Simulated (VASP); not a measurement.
# TlCl: G0W0 quasiparticle levels with PBE

The system is TlCl.

```xyz
2
Lattice="3.7936 0.0000 0.0000 0.0000 3.7936 0.0000 0.0000 0.0000 3.7936" Properties=species:S:1:pos:R:3 pbc="T T T"
Tl    0.0000    0.0000    0.0000
Cl    1.8968    1.8968    1.8968
```

```json
{
  "Program": "VASP 6.6.1",
  "Task": "G0W0 quasiparticle levels",
  "Functional": "PBE",
  "Potentials or basis": "VASP PAW PBE potentials, release 64 (Tl_d_GW, Cl_GW)",
  "Cutoff": "500 eV",
  "k mesh": "8 × 8 × 8",
  "Occupations": "gaussian, width 0.01 eV",
  "Spin": "no spin polarisation",
  "Dipole correction": "no",
  "GW scheme": "G0W0",
  "GW iterations": "1",
  "Cutoff of the response function": "80",
  "Frequency points": "48",
  "Empty bands": "88",
  "Further INCAR settings": "ALGO = EVGW0; EDIFF = 1e-08; NBANDS = 99"
}
```

- Quasiparticle gap: 3.49 eV
- Least direct quasiparticle gap: 3.49 eV
- Band gap of the starting levels on the mesh: 2.00 eV
- Least direct gap of the starting levels on the mesh: 2.00 eV

It took 2.2 h on 1 thread of Intel(R) Xeon(R) Platinum 8259CL CPU @ 2.50GHz (Skylake/Cascade Lake), on a shared host, peak memory 2.1 GiB.

Caveat: screening cutoff and mesh are small and nothing is extrapolated, so the quasiparticle values aren't converged; spin-orbit coupling is left out, which moves the levels of the heavy elements.

A closer look at the VASP input:

The output of the VASP run above holds a warning:

```
Automatic setting of frequency mesh for GW failed. Frequency mesh
properly not suitable for determining QP energies. Consider
increasing number of kpoints.
```

The frequency grid, with NOMEGA = 48 and OMEGAMAX left to VASP, is too coarse for a Kohn–Sham gap of 2.00 eV. The warning speaks of k-points, but it appears when OMEGAMAX/NOMEGA is more than about half the Kohn–Sham gap, and a denser frequency grid ends it on the same k mesh.

The run was repeated with these lines in the INCAR, and nothing else changed:

```
NOMEGA = 96
OMEGAMAX = 30
```

The warning no longer appears. A third run, with NOMEGA = 192, tests whether that is enough.

|  | first run | second run | third run |
| --- | --- | --- | --- |
| quasiparticle gap (eV) | 3.49 | 2.96 | 2.95 |

The coarse grid made the gap 0.53 eV wider than the second run's. Refining further moves it by only 0.01 eV, so about 2.95 eV is the value to keep from these settings. The k mesh, the bands and the response cutoff are unchanged, so this says nothing about their convergence.

All runs used VASP 6.6.1, the later ones in a build with local bug fixes that don't change this comparison. The second took 53 min on one core of an Intel Xeon 6975P-C, on a shared host.
